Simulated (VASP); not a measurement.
**CdTe: dielectric tensor with r2SCAN**

Crystal: CdTe.

```
Cd Te
1.0
     0.00000    3.37835    3.37835
     3.37835    0.00000    3.37835
     3.37835    3.37835    0.00000
Cd Te
1 1
Direct
  0.00000 0.00000 0.00000
  0.25000 0.25000 0.25000
```

This cell differs from its parent crystal: strain +3.0%.

```json
{
  "Program": "VASP 6.6.1",
  "Task": "dielectric tensor",
  "Functional": "r2SCAN",
  "Potentials or basis": "VASP PAW PBE potentials, release 64 (Cd, Te)",
  "Cutoff": "520 eV",
  "k mesh": "6 × 6 × 6",
  "Occupations": "gaussian, width 0.01 eV",
  "Spin": "no spin polarisation",
  "Dipole correction": "no",
  "Further INCAR settings": "ALGO = Normal; EDIFF = 1e-08"
}
```

The band gap on the k mesh is 0.87 eV, the electronic dielectric tensor (diagonal) is 7.62 and the born charges (mean of the diagonal) is Cd +2.40; Te -2.40 e.

Levels at points of the mesh, in eV from the valence-band top:
| k point | band 5 | band 6 | band 7 | band 8 | band 9 | band 10 | band 11 | band 12 | band 13 |
| --- | --- | --- | --- | --- | --- | --- | --- | --- | --- |
| (0.00, 0.00, 0.00) | -8.03 | -8.03 | 0.00 | 0.00 | 0.00 | 0.87 | 5.09 | 5.09 | 5.09 |
| (0.50, 0.00, 0.00) | -8.02 | -7.74 | -3.82 | -0.62 | -0.62 | 2.08 | 5.61 | 5.61 | 7.21 |
| (0.50, 0.50, 0.00) | -8.00 | -7.63 | -3.77 | -1.51 | -1.51 | 2.95 | 3.12 | 8.76 | 9.16 |

Electronic dielectric tensor:
```
7.62 0.00 0.00
0.00 7.62 0.00
0.00 0.00 7.62
```

Born effective charge tensors (e):
atom 1, Cd
```
2.40 0.00 0.00
0.00 2.40 0.00
0.00 0.00 2.40
```
atom 2, Te
```
-2.40  0.00  0.00
 0.00 -2.40  0.00
 0.00  0.00 -2.40
```

Dipole moments of the cell (e·Å, modulo the quantum; the electronic one includes what the last applied field induces): ionic 10.135, 10.135, 10.135; electronic 0.030, 0.030, 0.059

It took 46 min on 1 thread of Intel(R) Xeon(R) Platinum 8559C (Emerald Rapids), on a shared host, peak memory 0.46 GiB.

Caveat: the cell differs from its parent crystal (strain +3.0%); spin-orbit coupling is left out, which moves the levels of the heavy elements.

A closer look at the VASP input:

The output of the VASP run above holds a warning:

```
One or more components of EFIELD_PEAD are too large for comfort. In
all probability, you are too near to the onset of Zener tunneling.
Possible SOLUTIONS:
) Choose a smaller electric field.
) Use a less dense grid of k-points.
```

The finite field is too strong for this gap and k mesh. Near the onset of Zener tunnelling the polarised state is no longer stable, and the response needn't be linear. A weaker field also needs a tight EDIFF, as the signal shrinks with it.

So the calculation was run again with this line in the INCAR, and nothing else changed:

```
EFIELD_PEAD = 0.002 0.002 0.002
```

The warning no longer appears.

|  | first run | second run |
| --- | --- | --- |
| electronic dielectric constant, mean of the diagonal | 7.62 | 7.52 |
| largest Born charge in size, mean of the diagonal (e) | 2.40 | 2.39 |

With the change the dielectric constant falls by 0.10 (1.3 %). The weaker field's signal is nearer the noise of the electronic convergence, so the difference is a guide to the uncertainty rather than a correction.

Both runs used VASP 6.6.1, the later one in a build with local bug fixes that don't change this comparison. The second took 40 min on one core of an Intel Xeon Platinum 8259CL, on a shared host.

The run was launched with:

```sh
cat potpaw_PBE.64/Cd/POTCAR potpaw_PBE.64/Te/POTCAR > POTCAR
mpirun -np 1 vasp_std > vasp.out
```
